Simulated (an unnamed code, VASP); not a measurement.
# Mo2N: VASP beside the unnamed code, part 2 of 2

Aim: how closely do two programs agree when they are given the same cell, functional and k mesh? The cell is taken from a series of runs on this material, whose earlier steps may have relaxed, scaled, displaced or heated it; both programs get it as it stands.

VASP 6.6.1 and the unnamed code.

So far: The structure; VASP: zone-centre phonons, PBE.

## 3. The unnamed code: zone-centre phonons, PBE

Level of this step: the unnamed code beside VASP: Kohn-Sham DFT, plane waves, PBE (unnamed code).

The unnamed code runs on its PAW soft_1 files.

The same cell, functional, mesh and smearing now go to the unnamed code, which takes its cutoff from its data sets.

input.yaml reads:

```yaml
crystal:
  lattice:
    - [2.7451225334, 0.0, 0.0]
    - [-1.3725612667, 2.3773458504, 0.0]
    - [0.0, 0.0, 28.6]
  atoms:
    - { symbol: "N", position: [0.0, 0.0, 0.3496503497] }
    - { symbol: Mo, position: [0.3333333333, 0.6666666667, 0.399983694] }
    - { symbol: Mo, position: [0.6666666667, 0.3333333333, 0.2993170054] }
  periodic: [true, true, false]
kpoints:
  mp_grid: { grid: [18, 18, 1] }
hamiltonian:
  xc: pbe
  pseudopotentials: { kind: paw, paw: { folder: soft_1 } }
scf:
  occupations: { method: methfessel_paxton, width: 0.2 }
output:
  eigenvalues: true
phonons:
  method: dfpt
```

The run is started by

```sh
$ dft run input.yaml --threads 4 --pin off --max-ram 16384MiB --backend cpu --events-out ev --progress --plain --runs-dir out
```

Numbers of over 12 decimals in the logs are rounded to 6 here.

The program printed:

```text
Warning: crystal.symmetry: narrowed to the stabiliser of the run's FFT grids — unitary ops 12 → 6. A phonons.method: dfpt run fills in the rows of the dynamical matrix that it does not solve by its symmetry operations, which is exact only for operations that map its FFT grids onto themselves: filled in by any other, the frequencies could depend on the order in which like atoms are typed, or, by more than the grids' own error, on where the crystal sits among the grids' points. Excluded: 6 operations. The run can therefore solve more perturbations, solve them on more k-points, or both, and cost more. [rest of the remark cut]
Engine: dft, aarch64-unknown-linux-gnu
Pseudopotentials: kind: paw
Pseudopotential: N, paw, valence charge 5, recommended cutoff 420 eV (normal), soft_1/N.paw
Pseudopotential: Mo, paw, valence charge 14, recommended cutoff 420 eV (normal), soft_1/Mo.paw
Functional definition: PBE
  parameter kappa = 0.804
  parameter beta = 0.066725
  exchange = pbe_x(kappa = kappa, mu = beta*pi^2/3)
  correlation = pbe_c(beta = beta)
Crystal: 3 atoms, lattice volume = 186.647 Å³
Basis set: ecut = 420 eV, 3677 PW (Γ), exchange–correlation on 40×40×384 points (8 copies of the dense FFT grid, shifted against one another)
Bands: 21, of which v1, the nominal top of the filled ones, is band 17 counted from 1 (16 counted from 0)
Symmetry: 12 space group operations
k-points: 91 of 324 (irreducible under 2 space group operations, time reversal used)
Non-local potential: N, projectors of the file, l = 0: 2, l = 1: 2, l = 2: 1
Non-local potential: Mo, projectors of the file, l = 0: 3, l = 1: 2, l = 2: 2, l = 3: 1
PAW form: soft (Blöchl's): semilocal exchange-correlation on the pseudo side does not see the compensation charge
PAW one-centre angular grid: N, 110 points (default); XC on 64 Gauss nodes
PAW one-centre angular grid: Mo, 590 points (default); XC on 64 Gauss nodes
Initial density: superposition of atomic densities (neutral atoms: chi_scale 0, normalization atom)
Initial wavefunctions: pseudopotential atomic-orbital guess
Functional: x = pbe(κ = 0.804, μ = 0.219515), c = pbe(β = 0.066725)
SCF iter   1: F=—  HF=-10297.439463 eV  |F-HF|=—  |Δ(HF+E_count)|=         —  Δρ=7.80e-2  dr2=1.55e1  ethr=3.10e-3  ⟨swp⟩=11.4  Hψ=15719  notcnv=0
preconditioner: auto → LDOS  [metal: Δε(μ)=0.030 eV  Ē_g=8.055 eV  σ=0.200 eV  W_gap=0.13  n_scr=18 (ndim 8)  ℏωp=11.2 eV  f_vac=0.730  D(μ)=2.63/eV (n_scr^D=14)  β→1.0]
SCF iter   2: F=—  HF=-10294.164805 eV  |F-HF|=—  |Δ(HF+E_count)|=    3.27e0  S|Δr|=    0.00e0  Δρ=3.39e-2  dr2=1.77e0  ethr=3.10e-3  ⟨swp⟩=12.0  Hψ=25235  notcnv=0
automatic band count: the SCF goes on with 25 bands, as 21 were too few: they end inside the smearing window of the response
SCF iter   3: F=—  HF=-10293.893079 eV  |F-HF|=—  |Δ(HF+E_count)|=   2.72e-1  S|Δr|=    0.00e0  Δρ=8.28e-3  dr2=1.60e-1  ethr=3.10e-3  ⟨swp⟩=3.8  Hψ=6637  notcnv=0  defer=152
SCF iter   4: F=—  HF=-10293.862965 eV  |F-HF|=—  |Δ(HF+E_count)|=   3.01e-2  S|Δr|=    0.00e0  Δρ=1.94e-3  dr2=1.20e-2  ethr=4.83e-4  ⟨swp⟩=4.0  Hψ=5131  notcnv=0  defer=152
SCF iter   5: F=—  HF=-10293.862123 eV  |F-HF|=—  |Δ(HF+E_count)|=   8.42e-4  S|Δr|=    0.00e0  Δρ=6.33e-4  dr2=9.23e-4  ethr=3.64e-5  ⟨swp⟩=3.8  Hψ=4874  notcnv=0  defer=152
SCF iter   6: F=—  HF=-10293.862220 eV  |F-HF|=—  |Δ(HF+E_count)|=   9.70e-5  S|Δr|=    0.00e0  Δρ=1.83e-4  dr2=8.13e-5  ethr=2.80e-6  ⟨swp⟩=4.0  Hψ=4890  notcnv=0  defer=152
SCF iter   7: F=—  HF=-10293.862292 eV  |F-HF|=—  |Δ(HF+E_count)|=   7.23e-5  S|Δr|=    0.00e0  Δρ=5.26e-5  dr2=1.26e-5  ethr=2.46e-7  ⟨swp⟩=3.7  Hψ=4345  notcnv=0  defer=152
SCF iter   8: F=—  HF=-10293.862294 eV  |F-HF|=—  |Δ(HF+E_count)|=   1.62e-6  S|Δr|=    0.00e0  Δρ=9.81e-6  dr2=7.55e-7  ethr=3.82e-8  ⟨swp⟩=3.2  Hψ=3640  notcnv=0  defer=152
SCF iter   9: F=—  HF=-10293.862435 eV  |F-HF|=—  |Δ(HF+E_count)|=   1.41e-4  S|Δr|=    0.00e0  Δρ=2.68e-6  dr2=1.14e-8  ethr=2.29e-9  ⟨swp⟩=3.6  Hψ=4704  notcnv=0  defer=152
SCF iter  10: F=—  HF=-10293.862435 eV  |F-HF|=—  |Δ(HF+E_count)|=   1.54e-8  S|Δr|=    0.00e0  Δρ=3.50e-7  dr2=1.59e-10  ethr=3.47e-11  ⟨swp⟩=4.2  Hψ=5463  notcnv=0  defer=152
SCF iter  11: F=-10293.862435 eV  HF=-10293.862435 eV  |F-HF|=7.64e-11  |Δ(HF+E_count)|=   2.16e-9  S|Δr|=    0.00e0  Δρ=5.82e-8  dr2=3.33e-12  ethr=1.00e-12  ⟨swp⟩=26.6  Hψ=23214  notcnv=0
SCF 1 converged in 11 iterations: F = -10293.862435 eV  dr2 = 3.33e-12
  greatest PAW one-centre occupation: 0.999 electrons in one spin orbital (limit 2), on the Mo atom at site 2 (counted from 0), in its partial waves of l = 0
DFPT response loops at Γ: preconditioner auto → none (partly filled bands, converged f_vac=0.735); β = 0.50; Broyden in place of MSR1
SCF converged after 11 iterations
Stability not checked: this state was not tested for a lower state beside it, because cold or Methfessel-Paxton smearing, or corrected tetrahedra, fill the levels in a way that the test cannot read (fill_not_monotonic; see scf.lower_state_search)
Free energy (F): -10293.862435 eV
Harris-Foulkes:  -10293.862435 eV  (|F-HF|=7.64e-11)
Internal energy: -10293.865071 eV  (E = F + TS)
E sigma→0 (E₀):  -10293.863094 eV
Entropy (-TS):   0.002636 eV (0.879 meV/atom)
Fermi energy:    -5.116452 eV
--- Per-component energies (eV) ---
  E_band       = -926.237234
  E_kinetic    = 973.229481
  E_local      = -85297.304089  (includes V_loc(G=0)·N_el)
  E_nonlocal   = 333.302029
  E_hartree    = 41958.315672
  E_xc         = -410.080954
  E_vxc        = -512.379227  (∫ρ·V_xc dr)
  E_paw        = -6551.832333  (= ΣΔE_a)
  E_vpaw       = -339.717628  (= ΣTr[D̂ρ^β])
  E_aug_tail   = 0.000968  (compensation charges beyond the density's cutoff)
  E_ewald      = 38700.504155
  E_smearing   = 0.002636  (= −TS)
  E_closure    = 0.000000  (closes the sum)
  Σ components = -10293.862435   (vs F -10293.862435, Δ=0.00e0)
--- Band table (eV; the first three rows and the last of 91) ---
  k-point 0: bands = [... 13 lower, -6.2609, -6.2609, -6.2194, -6.0977, -5.7284, -4.6600, -4.6600, -3.8332, ... 4 higher]
  k-point 1: bands = [... 13 lower, -6.6375, -6.1517, -6.0702, -6.0471, -5.7851, -4.7510, -4.7047, -3.7674, ... 4 higher]
  k-point 2: bands = [... 13 lower, -7.1218, -6.2552, -6.0140, -5.8291, -5.7038, -4.8124, -4.7401, -3.6571, ... 4 higher]
  k-point 90: bands = [... 13 lower, -7.0012, -6.5950, -6.2934, -5.1277, -3.8901, -3.4572, -2.3570, -2.0760, ... 4 higher]
  ° read free of the cell's end (the report's vacuum.weakly_bound_levels)
--- Phonons (Γ-DFPT): 6 representative perturbations + reference, on 91 of 324 k-points (Σ response iterations 34) ---
  ASR residual: 7.485e-5 → 0.000e0 eV/Å²; symmetrization residual: 1.103e-5 eV/Å²
  The last average, over the group as it would stand without the narrowing to the FFT grids, took up to 1.378e-6 eV/Å² of the zone centre's force constants
  ASR residual per site (eV/Å²): 1.61e-5 7.22e-5 7.48e-5
  Γ frequencies (cm⁻¹): 0.00 0.00 0.00 125.56 125.56 206.88 324.52 324.52 562.68
  non-analytic LO–TO correction: not included (Born effective charges unavailable; polar crystals: no LO–TO splitting at Γ)
```

Run time: 86 s. Hardware: 4 threads of Arm Neoverse V1, shared host; peak memory 1.3 GiB.

The column dr2 measures how far the density is from self-consistency, as an energy; F and HF (Harris–Foulkes) agree once it is small.

## 4. Comparison

Known differences besides the potentials themselves: the unnamed code cuts the interaction across the vacuum, VASP repeats the sheet with a dipole correction (LDIPOL); the cutoff is 420 eV in the unnamed code and 600 eV in VASP. Total energies have different zeros and are not compared.

Compared:

```csv
quantity,unnamed code,VASP,difference
frequency 1 of the sorted lists (cm⁻¹),0.0,-636.8,+636.8
```

That frequency is where the two lists differ most. Here are all the zone-centre modes by rising frequency (cm⁻¹; imaginary ones negative). Three are rigid translations and should lie at zero:

```csv
program,modes
unnamed code,"0.0, 0.0, 0.0, 125.6, 125.6, 206.9, 324.5, 324.5, 562.7"
VASP,"-636.8, 0.0, 0.0, 125.6, 125.6, 207.4, 325.1, 325.1, 665.9"
```

Not compared: the zone-centre modes one by one (VASP has an acoustic mode far from zero). Where the cell holds vacuum, a pressure given here is an average over it and none of the material.

## 5. Results

- difference in frequency 1 of the sorted lists (zone-centre phonons, PBE): 637 cm⁻¹

**Reading.** The difference in frequency 1 of the sorted lists is 637 cm⁻¹ (zone-centre phonons, PBE). What causes the difference of the zone-centre phonons, PBE pair stays open here. How closely two codes agree says nothing of how well the functional describes the real material.

## Going back: the dipole correction in a response run

The run discussed here is shown in an earlier part, not in this one.

The input of VASP's phonon run of Mo2N at PBE combines linear response (IBRION = 8) with the dipole correction (LDIPOL). VASP doesn't warn of that, but in this version the combination can spoil the modes that move atoms along the normal. The modes show it: a free slab can be moved in any direction at no cost, so three of them must be zero, yet only two lie within 10 cm⁻¹ of zero.

The rerun leaves the dipole correction out. Changes to INCAR:

```diff
-LDIPOL = .TRUE.
-IDIPOL = 3
-DIPOL = 0.5 0.5 0.35
-LVHAR = .TRUE.
-KPAR = 2
+KPAR = 8
```

KPAR shares the k points among the ranks. The runs side by side:

| run | LDIPOL |
| --- | --- |
| first run | on |
| rerun | off |
| finite displacements | on |

The modes in cm⁻¹, with imaginary ones negative and each column sorted, so that a row need not be the same vibration throughout:

| no. | first run | rerun | finite displacements | unnamed code, unchanged |
| --- | --- | --- | --- | --- |
| 1 | -636.8 | -0.2 | -0.1 | 0.0 |
| 2 | 0.0 | -0.2 | -0.1 | 0.0 |
| 3 | 0.0 | -0.1 | 0.0 | 0.0 |
| 4 | 125.6 | 125.3 | 125.5 | 125.6 |
| 5 | 125.6 | 125.3 | 125.5 | 125.6 |
| 6 | 207.4 | 207.8 | 207.6 | 206.9 |
| 7 | 325.1 | 325.1 | 325.1 | 324.5 |
| 8 | 325.1 | 325.1 | 325.1 | 324.5 |
| 9 | 665.9 | 564.5 | 565.0 | 562.7 |

Finite displacements (IBRION = 6) are an independent check, and do work with the dipole correction. Row by row, the rerun and that check differ by at most 0.6 cm⁻¹. The first run was on 2 MPI ranks of Intel Xeon Platinum 8375C at 2.90GHz (Ice Lake), shared host. The new runs used another build of VASP 6.6.1, on 8 MPI ranks of AMD EPYC (Zen 3) in a virtual machine, shared host.

Row by row, the first run and the rerun differ most at no. 1 (-636.8 against -0.2 cm⁻¹) and no. 9 (665.9 against 564.5 cm⁻¹). Row by row, the rerun and the unnamed code differ by at most 1.8 cm⁻¹. The new values replace the first ones. The other numbers above are still those of the first settings.

[Lines on the potential files, build, host, timing and source positions are cut from VASP's logs without a mark.]

[Logs are printed without paths, hosts, clocks, repeated set-up lines and the standing remarks that a program may print on its own settings, such as how far it seeks lower states.]

[Hosts, paths, dates, database ids (printed as entryN), source tags and the programs' standing remarks are cut or masked in the printed files.]

[VASP runs that did not converge can be left out without a line of their own.]
